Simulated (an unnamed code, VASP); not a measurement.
## Two plane-wave programs on CaV2

The input INCAR:

```
PREC     = Accurate       # precision mode
ENCUT    = 600            # plane-wave cutoff, eV
EDIFF    = 1E-7           # SCF threshold, eV
ISMEAR   = 0              # smearing method
SIGMA    = 0.1            # smearing width, eV
LREAL    = False          # projectors in reciprocal space
LASPH    = True           # aspherical terms in the spheres
NELM     = 150            # most SCF steps
ALGO     = Normal         # electronic algorithm
ISIF     = 3              # what is computed and relaxed
LWAVE    = False          # write WAVECAR
LCHARG   = False          # write CHGCAR
ISPIN    = 2              # spin polarisation
MAGMOM   = 0.15 0.93 0.93 # initial moments
LORBIT   = 11             # projections on sites
LMAXMIX  = 4              # l up to which the mixer works
GGA      = PE             # functional
IBRION   = 2              # ionic algorithm
NSW      = 90             # ionic steps
EDIFFG   = -0.04          # ionic threshold
```

KPOINTS

```
regular mesh
0
Gamma
  6 6 6
```

File POSCAR:

```
CaV2
1.0
    0.0000000000      2.9790347585      2.9790347585
    2.9790347585      0.0000000000      2.9790347585
    2.9790347585      2.9790347585      0.0000000000
Ca V
1 2
Direct
    0.0000000000      0.0000000000      0.0000000000
    0.2500000000      0.2500000000      0.2500000000
    0.7500000000      0.7500000000      0.7500000000
```

Input for the unnamed code:

```yaml
crystal:
  lattice:
    - [0.0, 2.9790347585, 2.9790347585]
    - [2.9790347585, 0.0, 2.9790347585]
    - [2.9790347585, 2.9790347585, 0.0]
  atoms:
    - { symbol: Ca, position: [0.0, 0.0, 0.0], spin: 0.15 }
    - { symbol: V, position: [0.25, 0.25, 0.25], spin: 0.93 }
    - { symbol: V, position: [0.75, 0.75, 0.75], spin: 0.93 }
basis:
  ecutwfc: 420
kpoints:
  mp_grid: { grid: [6, 6, 6] }
hamiltonian:
  xc: pbe
scf:
  occupations: { method: gaussian, width: 0.1 }
  lower_state_search: "off"
output:
  forces: true
  stress: true
  eigenvalues: true
  populations: true
magnetization:
  spin_polarized: true
relax:
  adjacent_minimum: "off"
  f_tol: 0.04
  max_steps: 70
  cell: { stress_tol: 0.4 }
```

Alike in both runs: task relaxation of cell and atoms; functional PBE; k mesh 6 × 6 × 6; occupations gaussian, width 0.1 eV; collinear spin.

|  | VASP | unnamed code |
| --- | --- | --- |
| version | VASP 6.6.1 | unnamed code |
| potentials or method | VASP PAW PBE potentials, release 64 (Ca_sv, V_sv), cutoff 600 eV | scalar-relativistic, plane waves, PAW |
| valence electrons in the cell | 36 | 36 |

```csv
,VASP,unnamed code,unnamed code less VASP
"gap on the k mesh at the Fermi level, each at its own relaxed structure (eV)",none,none,-
net moment per atom (μB),2.76,2.81,+0.057
size of the moment on the site where the two differ most (μB),3.01,3.21,+0.206
relaxed volume (Å³/atom),28.91,29.52,+0.612
relaxed cell length with the largest relative difference (Å),4.969,5.003,+0.0348
```

Site moments also hang on the region over which each program counts them. A gap of «none» marks a metal or a gap that the smearing closes.

Noted on VASP's run: the volume moved by over 15 %; too few bands were computed for a metal, which may touch its energy and stress.

Run times:

- unnamed code: 35 s of wall time on 1 thread of an Intel Xeon Platinum 8375C (Ice Lake), started by `dft run input.yaml --threads 1 --pin off --max-ram 2560MiB --backend cpu --events-out ev --progress --plain --runs-dir out`.

Each run was timed once on a host shared with other jobs, which can slow it. The unnamed code's time covers its whole relaxation, of 9 steps. The unnamed code was a development build. These times show the scale of the cost.

A second look at the settings:

The output of the VASP run above holds a warning:

```
Your highest band is occupied at some k-points! Unless you are
performing a calculation for an insulator or semiconductor, without
unoccupied bands, you have included TOO FEW BANDS!! Please increase
the parameter NBANDS in file INCAR to ensure that the highest band
is unoccupied at all k-points. It is always recommended to include
a few unoccupied bands to accelerate the convergence of
molecular-dynamics runs (even for insulators or semiconductors),
since the presence of unoccupied bands improves wavefunction
prediction and helps to suppress 'band-crossings'.
```

With 23 bands the highest one wasn't always empty. A run without an empty band can't tell whether further states should be occupied, and if they should, its results are off.

So the calculation was run again with this line in the INCAR, all else as before:

```
NBANDS = 33
```

The warning no longer appears.

|  | first run | second run |
| --- | --- | --- |
| energy per atom, σ → 0 (eV) | -4.7146 | -4.7195 |
| relaxed volume per atom (Å³) | 28.91 | 28.96 |
| relaxed length of the first cell vector (Å) | 4.969 | 4.971 |
| size of the cell's net moment (μB) | 8.27 | 8.39 |

With the change the net moment rises by 0.12 μB and the energy per atom falls by 0.0049 eV. As far as this setting goes, the second run's values are the better ones. But the second run ends far from its input cell, whose plane waves it kept, so it should be relaxed again from there. The other settings and the input cell are as before, and weren't tested.

Both runs used VASP 6.6.1, the later one in a build with local bug fixes that don't change this comparison.
